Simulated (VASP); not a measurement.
# Be₂C: G0W0 on PBE, by k mesh and long-wave term of the screening

Be₂C, Fm-3m (no. 225), 3 atoms in the cell. PBE, GW; PAW potentials C_GW, Be_GW (PBE set).

| k mesh | Long-wave term of the screening | Quasiparticle gap on the mesh (eV) | Gap of the starting point on the mesh (eV) | Quasiparticle gap at the zone centre (eV) | Starting gap at the zone centre (eV) | Correction of the gap between the band edges on the mesh (eV) | Time (s) |
|---|---|---|---|---|---|---|---|
| 2 × 2 × 2 | perturbation theory (k.p) | 1.10 | 0.74 | 4.37 | 3.57 | 0.36 | 7.6 |
| 2 × 2 × 2 | finite differences along k (LPEAD) | 1.55 | 0.74 | 4.77 | 3.57 | 0.81 | 7.3 |
| 3 × 3 × 3 | perturbation theory (k.p) | 2.98 | 2.37 | 4.91 | 4.00 | 0.61 | 8.6 |
| 3 × 3 × 3 | finite differences along k (LPEAD) | 3.28 | 2.37 | 5.20 | 4.00 | 0.91 | 8.5 |
| 4 × 4 × 4 | perturbation theory (k.p) | 1.78 | 1.14 | 5.09 | 4.09 | 0.64 | 14 |
| 4 × 4 × 4 | finite differences along k (LPEAD) | 1.89 | 1.14 | 5.20 | 4.09 | 0.75 | 12 |

Limits: rows 1, 2, 5, 6: the gaps are those between levels on the mesh, so a band edge that lies off it isn't seen; rows 3, 4: the gaps are those between levels on the mesh, so a band edge that lies off it isn't seen; an odd mesh misses the points of the zone boundary, where band edges often lie.

## Input of the first row

INCAR.step1:
```
SYSTEM = Be2C
PREC = Accurate
ENCUT = 500
ISMEAR = 0
SIGMA = 0.05
LASPH = .TRUE.
LREAL = .FALSE.
GGA = PE
ALGO = Normal
EDIFF = 1E-8
NELM = 150
LWAVE = .TRUE.
LCHARG = .FALSE.
```

INCAR.step2, as INCAR.step1 but for:
```
- ALGO = Normal
- NELM = 150
+ ALGO = Exact
+ NELM = 1
+ ISTART = 1
+ NBANDS = 60
+ LOPTICS = .TRUE.
```

INCAR.step3:
```
SYSTEM = Be2C
PREC = Accurate
ENCUT = 500
ISMEAR = 0
SIGMA = 0.05
LASPH = .TRUE.
LREAL = .FALSE.
GGA = PE
ALGO = EVGW0
NBANDS = 60
NBANDSGW = 8
ENCUTGW = 130
NOMEGA = 50
PRECFOCK = Fast
ISTART = 1
LWAVE = .FALSE.
LCHARG = .FALSE.
NELMGW = 1
OMEGAMAX = 20
```

KPOINTS:
```
k-points
0
Gamma
  2 2 2
```

POSCAR:
```
Be2C
1.0
    0.0000000000      2.1650000000      2.1650000000
    2.1650000000      0.0000000000      2.1650000000
    2.1650000000      2.1650000000      0.0000000000
C Be
1 2
Direct
    0.0000000000      0.0000000000      0.0000000000
    0.7500000000      0.7500000000      0.7500000000
    0.2500000000      0.2500000000      0.2500000000
```

Commands (each step's output is kept before the next begins):
```
cat potpaw_PBE.64/C_GW/POTCAR potpaw_PBE.64/Be_GW/POTCAR > POTCAR
cp INCAR.step1 INCAR
mpirun -np 4 vasp_std > vasp.out
cp INCAR.step2 INCAR
mpirun -np 4 vasp_std > vasp.out
cp INCAR.step3 INCAR
mpirun -np 4 vasp_std > vasp.out
```

Changes of the last row against the first:
```
(step 1)
+ KPAR = 4
(step 2)
+ LPEAD = True
+ KPAR = 4
(step 3)
+ KPAR = 4
(KPOINTS)
-  2 2 2
+  4 4 4
```

VASP 6.6.1 took 7.6 s on 4 cores (Intel Xeon Platinum 8488C (Sapphire Rapids)), a shared host.

Follow-up:

There is a warning in the output of some of the VASP runs behind these results:

```
Automatic setting of frequency mesh for GW failed. Frequency mesh
properly not suitable for determining QP energies. Consider
increasing number of kpoints.
```

The frequency grid is too coarse. The warning speaks of k-points, but it appears when OMEGAMAX/NOMEGA is more than about half the Kohn–Sham gap, and a denser frequency grid ends it on the same k mesh.

The runs in the next table were repeated with the change shown and all else as before, and then once more to test whether that is enough. The warning no longer appears. No other runs are compared here.

| run | change | quantity | first run | second run | third run |
| --- | --- | --- | --- | --- | --- |
| Be2C, PBE, 2×2×2 mesh | NOMEGA 50 → 112, then NOMEGA 208 | quasiparticle gap (eV) | 1.10 | 1.06 | 0.87 |
| Be2C, PBE, 2×2×2 mesh, LPEAD .TRUE. | NOMEGA 50 → 112, then NOMEGA 208 | quasiparticle gap (eV) | 1.55 | 1.53 | 1.63 |

The first change moves the values by up to 0.04 eV, and the next by up to 0.19 eV, which is a guide to the uncertainty that this setting still leaves. The k mesh, the bands and the response cutoff are unchanged, so this says nothing about their convergence.

All runs used VASP 6.6.1, the later ones in a build with local bug fixes that don't change this comparison. The second runs took 8.9 s to 9.9 s each on one core of an Intel Xeon, on a shared host.
